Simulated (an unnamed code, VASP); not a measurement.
# TiW (W-Ti-Ti-W stack, (111) layers) in two plane-wave programs

Aim: how closely do two programs agree when they are given the same cell, functional and k mesh? Of the first pair: The structure shown is the start of the unnamed-code relaxation below; VASP solves that cell, so the two are compared at the walk's first step.

Method: plane waves, with VASP 6.6.1 beside it; PBEsol, in the unnamed code.

## 1. The starting structure

The cell holds 4 atoms: 2 W and 2 Ti. Its edges and angles: a = 2.923 Å, b = 2.923 Å, c = 38.118 Å, α = 90.0°, β = 90.0°, γ = 120.0°. It derives from TiW. Vacuum lies along c. The height across the vacuum is the one that the program set for its solve, not the one typed.

## 2. The unnamed code: relaxation, PBEsol

The unnamed code runs on its PAW soft_1 files.

The two programs are compared at the cell with which this relaxation starts, whose forces are those of its first step.

The input, input.yaml:

```yaml
crystal:
  lattice:
    - [2.92265, 0.0, 0.0]
    - [-1.46133, 2.53109, 0.0]
    - [0.0, 0.0, 18.15901]
  atoms:
    - { symbol: W, position: [0.0, 0.0, 0.30287993] }
    - { symbol: Ti, position: [0.33333333, 0.66666667, 0.43429331] }
    - { symbol: Ti, position: [0.66666667, 0.33333333, 0.56570669] }
    - { symbol: W, position: [0.0, 0.0, 0.69712007] }
  periodic: [true, true, false]
kpoints:
  mp_grid: { grid: [9, 9, 1] }
hamiltonian:
  xc: pbesol
  pseudopotentials: { kind: paw, paw: { folder: soft_1 }, xc_functional: pbe }
scf:
  occupations: { method: gaussian, width: 0.1 }
output:
  forces: true
  stress: true
  eigenvalues: true
relax:
  adjacent_minimum: "off"
  f_tol: 0.05
  max_steps: 80
  cell: { stress_2d_tol: 0.02 }
```

On the command line:

```sh
$ dft run input.yaml --threads 4 --pin off --max-ram 12288MiB --backend cpu --events-out ev --progress --plain --runs-dir out
```

Some long numbers in the logs are rounded to 6 decimals here.

The program printed:

```text
Warning: crystal.periodic: the lattice vector that does not repeat stood 0.000° off the slab's normal, 18.159 Å along it as the deck builds it. The run solves the slab on a vector along the normal, 38.118 Å long, with every atom where it was (on the deck's vector they left 11.00 Å outside them, and the widest stretch free of ions among them is 2.39 Å). A fractional position that the run reports is one of the run's ce [...]
The last accepted step is kept in <dir> (removed where the run ends without a failure and the disk answers)
crystal.periodic: the lattice vector that does not repeat stood 0.000° off the slab's normal, 18.159 Å along it as the deck builds it. The run solves the slab on a vector along the normal, 38.118 Å long, with every atom where it was (on the deck's vector they left 11.00 Å outside them, and the widest stretch free of ions among them is 2.39 Å). A fractional position that the run reports is one of the run's cell, which [...]
Engine: dft, aarch64-unknown-linux-gnu
Pseudopotentials: kind: paw
Pseudopotential: W, paw, valence charge 14, recommended cutoff 420 eV (normal), soft_1/W.paw
Pseudopotential: Ti, paw, valence charge 12, recommended cutoff 420 eV (normal), soft_1/Ti.paw
Functional definition: PBEsol
  exchange = pbesol_x
  correlation = pbesol_c
Crystal: 4 atoms, lattice volume = 281.978 Å³
Basis set: ecut = 420 eV, 5455 PW (Γ), exchange–correlation on 40×40×512 points (8 copies of the dense FFT grid, shifted against one another)
Bands: 32, of which v1, the nominal top of the filled ones, is band 26 counted from 1 (25 counted from 0)
Symmetry: 12 space group operations
Space group: P-3m1 (ITA 164), of the structure as read, at distance tolerance 6.6e-5 Å
k-points: 12 of 81
Non-local potential: W, projectors of the file, l = 0: 3, l = 1: 2, l = 2: 2, l = 3: 1
Non-local potential: Ti, projectors of the file, l = 0: 3, l = 1: 2, l = 2: 3, l = 3: 1
PAW form: soft (Blöchl's): semilocal exchange-correlation on the pseudo side does not see the compensation charge
PAW frozen core: W, regenerated for the run's functional, and the local potential with it (the file was generated under x = pbe(κ = 0.804, μ = 0.219515), c = pbe(β = 0.066725))
PAW frozen core: Ti, regenerated for the run's functional, and the local potential with it (the file was generated under x = pbe(κ = 0.804, μ = 0.219515), c = pbe(β = 0.066725))
PAW one-centre angular grid: W, 590 points (default); XC on 64 Gauss nodes
PAW one-centre angular grid: Ti, 590 points (default); XC on 64 Gauss nodes
Initial density: superposition of atomic densities (neutral atoms: chi_scale 0, normalization atom)
Initial wavefunctions: pseudopotential atomic-orbital guess
Functional: x = pbesol(κ = 0.804, μ = 0.123457), c = pbesol(β = 0.046)
[...]
SCF iter   2: F=—  HF=-25459.630140 eV  |F-HF|=—  |Δ(HF+E_count)|=   8.35e-4  Δρ=3.79e-4  dr2=4.42e-4  ethr=4.46e-5  ⟨swp⟩=2.0  Hψ=524  notcnv=0
SCF iter   3: F=—  HF=-25459.630062 eV  |F-HF|=—  |Δ(HF+E_count)|=   7.81e-5  Δρ=1.91e-4  dr2=7.76e-4  ethr=8.49e-7  ⟨swp⟩=4.7  Hψ=1142  notcnv=0
SCF iter   4: F=—  HF=-25459.630032 eV  |F-HF|=—  |Δ(HF+E_count)|=   3.02e-5  Δρ=3.72e-5  dr2=7.07e-6  ethr=8.49e-7  ⟨swp⟩=2.7  Hψ=607  notcnv=0
SCF iter   5: F=—  HF=-25459.630260 eV  |F-HF|=—  |Δ(HF+E_count)|=   2.28e-4  Δρ=2.34e-5  dr2=1.99e-6  ethr=1.36e-8  ⟨swp⟩=4.0  Hψ=937  notcnv=0
SCF iter   6: F=—  HF=-25459.630262 eV  |F-HF|=—  |Δ(HF+E_count)|=   1.70e-6  Δρ=8.29e-6  dr2=9.39e-8  ethr=3.83e-9  ⟨swp⟩=3.9  Hψ=751  notcnv=0
SCF iter   7: F=-25459.630262 eV  HF=-25459.630262 eV  |F-HF|=2.44e-7  |Δ(HF+E_count)|=   4.46e-7  Δρ=4.02e-6  dr2=2.23e-8  ethr=9.38e-11  ⟨swp⟩=18.0  Hψ=2472  notcnv=0
SCF 5 converged in 7 iterations: F = -25459.630262 eV  dr2 = 2.23e-8
relax step   5: F+E_penalty+E_count = -25459.63026220 eV  Δ(F+E_penalty+E_count) = -4.422e-4 eV  max|allowed force component| = 3.081e-3 eV/Å  Δτ_max = 0.0101 Å  P = -0.093 N/m  Ω = 244.893 Å³  energy of the carried Pulay correction = +2.476e-3 eV  fix = [c, alpha, beta]  reactions: c -0.000 N/m  (7 SCF iters, dr2 threshold 4.88e-8 eV, accepted)
[...]
relax step   6: F+E_penalty+E_count = -25459.63029474 eV  Δ(F+E_penalty+E_count) = -3.254e-5 eV  max|allowed force component| = 1.313e-3 eV/Å  Δτ_max = 0.0018 Å  P = +0.003 N/m  Ω = 244.727 Å³  energy of the carried Pulay correction = +2.488e-3 eV  fix = [c, alpha, beta]  reactions: c +0.000 N/m  (6 SCF iters, dr2 threshold 7.38e-9 eV, accepted)
[...]
relax step   7: F+E_penalty+E_count = -25459.62767362 eV  Δ(F+E_penalty+E_count) = +2.621e-3 eV  max|allowed force component| = 1.814e-3 eV/Å  Δτ_max = 0.0000 Å  P = +0.006 N/m  Ω = 244.727 Å³  fix = [c, alpha, beta]  reactions: c +0.000 N/m  stress off target by 5.65e-3 N/m on what of the cell is left free  SCF on the basis re-selected at this cell (its energy is not comparable with the rows above)  (9 SCF iters)
basis re-selected at this cell: Δ(F+E_penalty+E_count) = +2.621e-3 eV, ΔP = +0.003 N/m vs the last step (what re-selecting the basis moved, of the pressure what is left beyond the Pulay correction that the steps carried, after the strain that the cell walked since its last selection, with what the two solves' SCF thresholds leave and, on support functions, any second-order correction that the steps lacked; it is no m [...]
SCF converged after 9 iterations
Free energy (F): -25459.627674 eV
Harris-Foulkes:  -25459.627674 eV  (|F-HF|=9.46e-11)
Internal energy: -25459.596556 eV  (E = F + TS)
E sigma→0 (E₀):  -25459.612115 eV
Entropy (-TS):   -0.031118 eV (-7.779 meV/atom)
Fermi energy:    -5.448885 eV
--- Per-component energies (eV) ---
  E_band       = -1687.316119
  E_kinetic    = 1409.100914
  E_local      = -243216.459915  (includes V_loc(G=0)·N_el)
  E_nonlocal   = 80.879068
  E_hartree    = 120734.087107
  E_xc         = -760.918025
  E_vxc        = -750.433248  (∫ρ·V_xc dr)
  E_paw        = -18938.318199  (= ΣΔE_a)
  E_vpaw       = -678.577292  (= ΣTr[D̂ρ^β])
  E_aug_tail   = 0.000142  (compensation charges beyond the density's cutoff)
  E_ewald      = 115231.309867
  E_core_change = 0.722485  (= ΣΔE_core)
  E_smearing   = -0.031118  (= −TS)
  E_closure    = 0.000000  (closes the sum)
  Σ components = -25459.627674   (vs F -25459.627674, Δ=0.00e0)
--- Forces (eV/Å), atoms counted from 1 ---
  atom   1  W      0.00000000    -0.00000000    -0.00181392
  atom   2  Ti     0.00000000     0.00000000    -0.00094945
  atom   3  Ti     0.00000000    -0.00000000     0.00094945
  atom   4  W      0.00000000     0.00000000     0.00181392
  max |Σ_I F_I| component: 2.17e-19 eV/Å
--- 2D stress c σ (N/m, compression-positive) ---
        0.005649      -0.000000       0.000000
       -0.000000       0.005649       0.000000
        0.000000       0.000000       0.000000
  P = ½ c Tr σ = 0.0056 N/m
--- Band table (eV; the first three rows and the last of 12) ---
  k-point 0: bands = [... 22 lower, -5.5511, -5.5511, -5.5465, -5.5465, -5.3936, -5.3651, -5.0358, -4.3493, ... 2 higher]
  k-point 1: bands = [... 22 lower, -6.0840, -6.0158, -5.7830, -5.6827, -5.1554, -5.0515, -5.0450, -4.5574, ... 2 higher]
  k-point 2: bands = [... 22 lower, -6.6004, -6.5143, -6.4150, -6.1178, -5.1442, -4.9581, -4.2588, -3.8710, ... 2 higher]
  k-point 11: bands = [... 22 lower, -6.5427, -6.3612, -6.3612, -6.3167, -6.3167, -5.7394, -5.7394, -3.5951, ... 2 higher]
--- Relaxed structure (6 steps of the walk, 6 accepted, 1 SCFs on fresh bases) ---
  F+E_penalty+E_count = -25459.62767362 eV   max|allowed force component| = 1.814e-3 eV/Å   (the final SCF, on the basis selected at the relaxed cell)
  cell:  # Å, volume = 244.7271 Å³
    - [2.722767, 2.689323369175311e-6, 0]
    - [-1.361386, 2.357984, 0]
    - [0, 0, 38.118021]
  atoms:
    - { symbol: W, position: [-6.587182181558912e-19, 2.634871971088468e-19, 0.143816] }
    - { symbol: Ti, position: [0.333333, 0.666667, 0.207162] }
    - { symbol: Ti, position: [0.666667, 0.333333, 0.269227] }
    - { symbol: W, position: [6.587182181558919e-19, -2.634871971088468e-19, 0.332573] }
```

Run time: 27 s. Hardware: 4 threads of Arm Neoverse V1, shared host; peak memory 0.64 GiB.

In the SCF lines HF is the Harris–Foulkes energy and dr2 the Hartree energy of the density residual, in eV; the loop may stop once dr2 is under the threshold and the program's other checks hold. Hψ counts applications of the Hamiltonian.

## 3. VASP: single point, PBEsol, start cell, pair 1

The same cell, functional, mesh and smearing now go to VASP, with its own data sets.

Lines of VASP's logs that name or quote its potential files are left out.

The input, INCAR:

```
SYSTEM = TiW
PREC = Accurate
ENCUT = 520
EDIFF = 1E-06
NELM = 120
ISMEAR = 0
SIGMA = 0.1
LREAL = .FALSE.
ALGO = Normal
GGA = PS
NBANDS = 24
LASPH = .TRUE.
LORBIT = 11
LWAVE = .FALSE.
LCHARG = .FALSE.
ISIF = 2
LDIPOL = .TRUE.
IDIPOL = 3
DIPOL = 0.5 0.5 0.238
LVHAR = .TRUE.
GGA_COMPAT = .FALSE.
NELMDL = -8
KPAR = 2
```

The input, POSCAR:

```
TiW
1.0
    2.9226500000      0.0000030000      0.0000000000
   -1.4613280000      2.5310880000      0.0000000000
    0.0000000000      0.0000000000     38.1180210000
W Ti
2 2
Direct
    0.0000000000      0.0000000000      0.1442887080
    0.0000000000      0.0000000000      0.3321003994
    0.3333333333      0.6666666667      0.2068926139
    0.6666666667      0.3333333333      0.2694964935
```

The input, KPOINTS:

```
Automatic mesh
0
Gamma
9 9 1
0 0 0
```

PAW data sets: W and Ti_sv (PBE family, release 64).

On the command line:

```sh
$ mpirun -np 2 vasp_std
```

The program printed:

```text
[banner, memory and clock lines left out]
running    2 mpi-ranks, on    1 nodes
 distrk:  each k-point on    1 cores,    2 groups
 distr:  one band on    1 cores,    1 groups

 POSCAR found type information on POSCAR W Ti
 POSCAR found :  2 types and       4 ions
|                                                                             |
|               ----> ADVICE to this user running VASP <----                  |
|                                                                             |
|     You enforced a specific xc type in the INCAR file but a different       |
|     [... a line on the potential file left out ...]
|     I HOPE YOU KNOW WHAT YOU ARE DOING!                                     |
|                                                                             |

 LDA part: xc-table for (Slater+PW92), standard interpolation
 POSCAR, INCAR and KPOINTS ok, starting setup
 FFT: planning ... GRIDC
 FFT: planning ... GRID_SOFT
 FFT: planning ... GRID
 WAVECAR not read
 entering main loop
       N       E                     dE             d eps       ncg     rms          rms(c)
DAV:   1     0.276565502964E+03    0.27657E+03   -0.17282E+04   736   0.124E+03
DAV:   2    -0.297074897154E+01   -0.27954E+03   -0.27136E+03   688   0.346E+02
DAV:   3    -0.402453738373E+02   -0.37275E+02   -0.36266E+02  1088   0.105E+02
DAV:   4    -0.444922222129E+02   -0.42468E+01   -0.42173E+01   872   0.322E+01
DAV:   5    -0.448994797935E+02   -0.40726E+00   -0.40680E+00   912   0.806E+00
DAV:   6    -0.449089136088E+02   -0.94338E-02   -0.94290E-02   888   0.154E+00
DAV:   7    -0.449091806201E+02   -0.26701E-03   -0.26695E-03   960   0.221E-01
DAV:   8    -0.449091862087E+02   -0.55886E-05   -0.55880E-05   904   0.341E-02    0.227E+01
DAV:   9    -0.428354602876E+02    0.20737E+01   -0.28531E+01   824   0.276E+01    0.107E+01
DAV:  10    -0.711209204553E+02   -0.28285E+02   -0.24663E+02   920   0.542E+01    0.395E+01
DAV:  11    -0.397574552694E+02    0.31363E+02   -0.14381E+02   944   0.446E+01    0.644E+00
DAV:  12    -0.400303524292E+02   -0.27290E+00   -0.17995E+01   816   0.167E+01    0.182E+00
DAV:  13    -0.401410918725E+02   -0.11074E+00   -0.14835E+00   872   0.658E+00    0.132E+00
DAV:  14    -0.401411966193E+02   -0.10475E-03   -0.12089E-01   952   0.172E+00    0.757E-01
[...]
DAV:  22    -0.401347061691E+02   -0.16318E-04   -0.69872E-06   768   0.194E-02    0.366E-03
DAV:  23    -0.401347481280E+02   -0.41959E-04   -0.65781E-06   648   0.170E-02    0.454E-03
DAV:  24    -0.401347635249E+02   -0.15397E-04   -0.11186E-06   592   0.696E-03    0.403E-03
DAV:  25    -0.401347704681E+02   -0.69431E-05   -0.29888E-07   528   0.450E-03    0.235E-03
DAV:  26    -0.401347799727E+02   -0.95046E-05   -0.30109E-07   536   0.350E-03    0.501E-04
DAV:  27    -0.401347852316E+02   -0.52589E-05   -0.20329E-07   536   0.199E-03    0.426E-04
DAV:  28    -0.401347866551E+02   -0.14236E-05   -0.59936E-08   528   0.195E-03    0.824E-04
DAV:  29    -0.401347872728E+02   -0.61764E-06   -0.21588E-08   520   0.812E-04
   1 F= -.40134787E+02 E0= -.40119610E+02  d E =-.303539E-01
```

From OUTCAR (step 3):

```text
ion  position               nearest neighbor table
   1  0.000  0.000  0.144-   3 2.92   3 2.92   3 2.92
   2  0.000  0.000  0.332-   4 2.92   4 2.92   4 2.92
   3  0.333  0.667  0.207-   1 2.92   1 2.92   1 2.92
   4  0.667  0.333  0.269-   2 2.92   2 2.92   2 2.92

  LATTYP: Found a hexagonal cell.
 ALAT       =     2.9226500000
 C/A-ratio  =    13.0422804646

 Subroutine GETGRP returns: Found 12 space group operations
 (whereof  6 operations were pure point group operations)

The static configuration has the point symmetry C_3v.
 The point group associated with its full space group is D_3d.

 Found     12 irreducible k-points:

   k-points           NKPTS =     12   k-points in BZ     NKDIM =     12   number of bands    NBANDS=     24

   dimension x,y,z NGX =    24 NGY =   24 NGZ =  288
   dimension x,y,z NGXF=    48 NGYF=   48 NGZF=  576

   ENCUT  =  520.0 eV  38.22 Ry    6.18 a.u.   5.43  5.43 70.87*2*pi/ulx,y,z

   NELECT =      36.0000    total number of electrons

 k-points in reciprocal lattice and weights: Automatic mesh
   0.00000000  0.00000000  0.00000000       0.012
   0.11111111 -0.00000000  0.00000000       0.074
   0.22222222 -0.00000000  0.00000000       0.074
   0.33333333  0.00000000  0.00000000       0.074
   0.44444444 -0.00000000  0.00000000       0.074
   0.11111111  0.11111111  0.00000000       0.074
   0.22222222  0.11111111  0.00000000       0.148
   0.33333333  0.11111111  0.00000000       0.148
   0.44444444  0.11111111  0.00000000       0.074
   0.22222222  0.22222222  0.00000000       0.074
   0.33333333  0.22222222  0.00000000       0.148
   0.33333333  0.33333333  0.00000000       0.025

 dipolmoment           0.000000      0.000000      0.000000 electrons x Angstroem

 average (electrostatic) potential at core
       1 -47.3676       2 -47.3676       3 -82.6205       4 -82.6205

 E-fermi :  -2.1338

 k-point     1 :       0.0000    0.0000    0.0000
  band No.  band energies     occupation
    ...
     14      -2.6998      2.00000
     15      -2.1450      1.12664
     16      -2.1450      1.12660
     17      -2.1371      1.03777
     18      -2.1371      1.03772
     19      -1.7835      0.00000
     20      -1.5737      0.00000
     21      -1.4205      0.00000
     22      -1.2541      0.00000
     23      -1.2503      0.00000
    ...

 k-point     2 :       0.1111   -0.0000    0.0000
  band No.  band energies     occupation
    ...
     14      -2.6691      2.00000
     15      -2.5241      2.00000
     16      -2.4871      2.00000
     17      -2.1932      1.59988
     18      -2.1134      0.77390
     19      -1.7803      0.00000
     20      -1.7714      0.00000
     21      -1.4723      0.00000
     22      -1.3274      0.00000
     23      -1.2117      0.00000
    ...

 k-point     3 :       0.2222   -0.0000    0.0000
  band No.  band energies     occupation
    ...
     14      -3.1638      2.00000
     15      -2.9759      2.00000
     16      -2.9494      2.00000
     17      -2.7799      2.00000
     18      -2.5293      2.00000
     19      -1.7097      0.00000
     20      -1.3749      0.00000
     21      -1.1121      0.00000
     22      -0.8925      0.00000
     23      -0.8906      0.00000
    ...

  Total      -12.2782044    -12.2782079     -5.1167897      0.0000019      0.0000000      0.0000000
  in kB      -69.7639055    -69.7639250    -29.0732440      0.0000111      0.0000000      0.0000000
  external PRESSURE =     -56.2003582 kB  Pullay stress =       0.0000000 kB

  energy-cutoff  :      520.00
  volume of cell :      281.98
      direct lattice vectors                 reciprocal lattice vectors
     2.922650000  0.000003000  0.000000000     0.342155033  0.197543795  0.000000000
    -1.461328000  2.531088000  0.000000000    -0.000000406  0.395086780  0.000000000
     0.000000000  0.000000000 38.118021000     0.000000000  0.000000000  0.026234311

 POSITION                                       TOTAL-FORCE (eV/Angst)
 -----------------------------------------------------------------------------------
      0.00000      0.00000      5.50000         0.000000      0.000000      0.752338
      0.00000      0.00000     12.65901         0.000000     -0.000000     -0.752338
     -0.00000      1.68739      7.88634         0.000000      0.000000     -0.124017
      1.46132      0.84370     10.27267        -0.000000      0.000000      0.124017
 -----------------------------------------------------------------------------------
    total drift:                                0.000000      0.000000     -0.000004

  FREE ENERGIE OF THE ION-ELECTRON SYSTEM (eV)
  ---------------------------------------------------
  free  energy   TOTEN  =       -40.1347872728 eV

  energy  without entropy=      -40.1044333828  energy(sigma->0) =      -40.11961033

 vacuum level on the upper side and lower side of the slab         3.103         3.103

 total charge
# of ion       s       p       d       tot
------------------------------------------
    1        0.647   0.424   3.862   4.932
    2        0.647   0.424   3.862   4.932
    3        2.239   6.140   1.835  10.214
    4        2.239   6.140   1.835  10.214
--------------------------------------------------
tot          5.770  13.129  11.393  30.292

[... 3 further parts left out ...]
```

The run ends at a pressure of -5.62 GPa, with forces up to 0.75 eV/Å.

## 4. Side by side

Known differences besides the potentials themselves: the unnamed code cuts the interaction across the vacuum, VASP repeats the sheet with a dipole correction (LDIPOL); the data sets hold 52 valence electrons in the unnamed code (on its PAW soft_1 files) and 36 in VASP; the cutoff is 420 eV in the unnamed code and 520 eV in VASP; the unnamed code makes its cores anew for this functional, VASP keeps those of its PBE data sets. Total energies have different zeros and are not compared.

Forces (eV/Å; atoms numbered as in POSCAR):

```csv
atom,"unnamed code x, y, z","VASP x, y, z"
W1,"0.000, 0.000, 0.693","0.000, 0.000, 0.752"
W2,"0.000, 0.000, -0.693","0.000, 0.000, -0.752"
Ti3,"0.000, 0.000, -0.073","0.000, 0.000, -0.124"
Ti4,"0.000, 0.000, 0.073","0.000, 0.000, 0.124"
```

The forces differ by 32 meV/Å r.m.s., which is 10.3 % of the r.m.s. force of 0.311 eV/Å (both taken over all components). Where the cell holds vacuum, a pressure given here is an average over it and none of the material.

## 5. Further runs

Further runs change the set-up of one program: the unnamed code's method, potentials or start, or VASP's data sets, cutoff or form of LDA. The table gives that difference for each run.

```
                                                          run  r.m.s. force difference (meV/Å)
                                                     as above                               32
VASP with the data sets W_sv and Ti_sv and a cutoff of 400 eV                              1.7
```

## 6. The unnamed code: relaxation, PBEsol

This run makes the geometry at which the two programs are then compared.

The structure compared here is the end of the unnamed-code relaxation.

This is the run of step 2 again, met here at its other cell.

(Part 1 of 2 ends here.)

[Lines on the potential files, build, host, timing and source positions are cut from VASP's logs without a mark.]

[Logs are printed without paths, hosts, clocks, repeated set-up lines and the standing remarks that a program may print on its own settings, such as how far it seeks lower states.]

[Hosts, paths, dates, database ids (printed as entryN), source tags and the programs' standing remarks are cut or masked in the printed files.]
